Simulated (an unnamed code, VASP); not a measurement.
MgO in VASP and in the unnamed code

INCAR

```
  PREC = Accurate
  ENCUT = 600
  EDIFF = 1E-6
  ISMEAR = 0
  SIGMA = 0.05
  LREAL = False
  LASPH = True
  NELM = 120
  ALGO = Normal
  ISIF = 2
  LWAVE = False
  LCHARG = True
  LELF = True
  LVHAR = True
  NBANDS = 24
  GGA_COMPAT = False
```

File KPOINTS:

```
Automatic mesh
0
Gamma
  9 9 6
```

File POSCAR:

```
MgO
1.0
    3.3531047684      0.0000000000      0.0000000000
   -1.6765523842      2.9038739109      0.0000000000
    0.0000000000      0.0000000000      4.8491028539
Mg O
2 2
Direct
    0.3333333333      0.6666666667      0.0021597400
    0.6666666667      0.3333333333      0.5021597400
    0.3333333333      0.6666666667      0.4024402600
    0.6666666667      0.3333333333      0.9024402600
```

Input for the unnamed code:

```yaml
crystal:
  lattice:
    - [3.3531047684, 0.0, 0.0]
    - [-1.6765523842, 2.9038739109, 0.0]
    - [0.0, 0.0, 4.8491028539]
  atoms:
    - { symbol: Mg, position: [0.3333333333, 0.6666666667, 0.00215974] }
    - { symbol: Mg, position: [0.6666666667, 0.3333333333, 0.50215974] }
    - { symbol: O, position: [0.3333333333, 0.6666666667, 0.40244026] }
    - { symbol: O, position: [0.6666666667, 0.3333333333, 0.90244026] }
basis:
  ecutwfc: 420
kpoints:
  mp_grid: { grid: [9, 9, 6] }
hamiltonian:
  xc: lda
scf:
  occupations: { method: gaussian, width: 0.05 }
output:
  forces: true
  stress: true
  eigenvalues: true
```

Alike in both runs: task single point; functional LDA; k mesh 9 × 9 × 6; occupations gaussian, width 0.05 eV; no spin polarisation.

|  | VASP | unnamed code |
| --- | --- | --- |
| version | VASP 6.6.1 | unnamed code |
| potentials or method | VASP PAW LDA potentials, release 64 (Mg_sv, O), cutoff 600 eV | scalar-relativistic, plane waves, PAW |
| valence electrons in the cell | 32 | 32 |

|  | VASP | unnamed code | unnamed code less VASP |
| --- | --- | --- | --- |
| gap on the k mesh at the Fermi level (eV) | 3.31 | 3.30 | -0.012 |
| least direct gap on the mesh (eV) | 3.31 | 3.30 | -0.012 |
| rms of the force components (eV/Å) | 0.242 | 0.228 | -0.0140 |

LDA's correlation is that of Perdew and Zunger in VASP and of Perdew and Wang (1992) in the unnamed code. Atom by atom the forces differ by 0.014 eV/Å (rms over components).

Noted on VASP's run: the cutoff is short for stress, so the pressure is rough.

Follow-up:

A setting needs another look in the VASP run above. ENCUT = 600 eV leaves little margin over the default cutoff (ENMAX) of the Mg_sv potential. An incomplete basis shows most in the stress, where it acts as a false pressure (Pulay stress), and so also in a relaxed cell. The usual choice for stresses is about 1.3 times the largest ENMAX.

The run was repeated with this line in the INCAR, and nothing else changed:

```
ENCUT = 650
```

|  | first run | second run |
| --- | --- | --- |
| pressure (GPa) | -4.25 | -4.56 |
| gap on the k mesh (eV) | 3.31 | 3.31 |
| largest force on an atom (eV/Å) | 0.420 | 0.420 |

With the change the pressure falls by 0.31 GPa. As far as this setting goes, the second run's values are the better ones. The other settings and the input cell are as before, and weren't tested.

Both runs used VASP 6.6.1, the later one in a build with local bug fixes that don't change this comparison.

Launch commands:

- VASP: `mpirun -np 1 vasp_std > vasp.out`
- unnamed code: `dft run input.yaml --threads 1 --pin off --max-ram 1228MiB --backend cpu --events-out ev --progress --plain --runs-dir out`
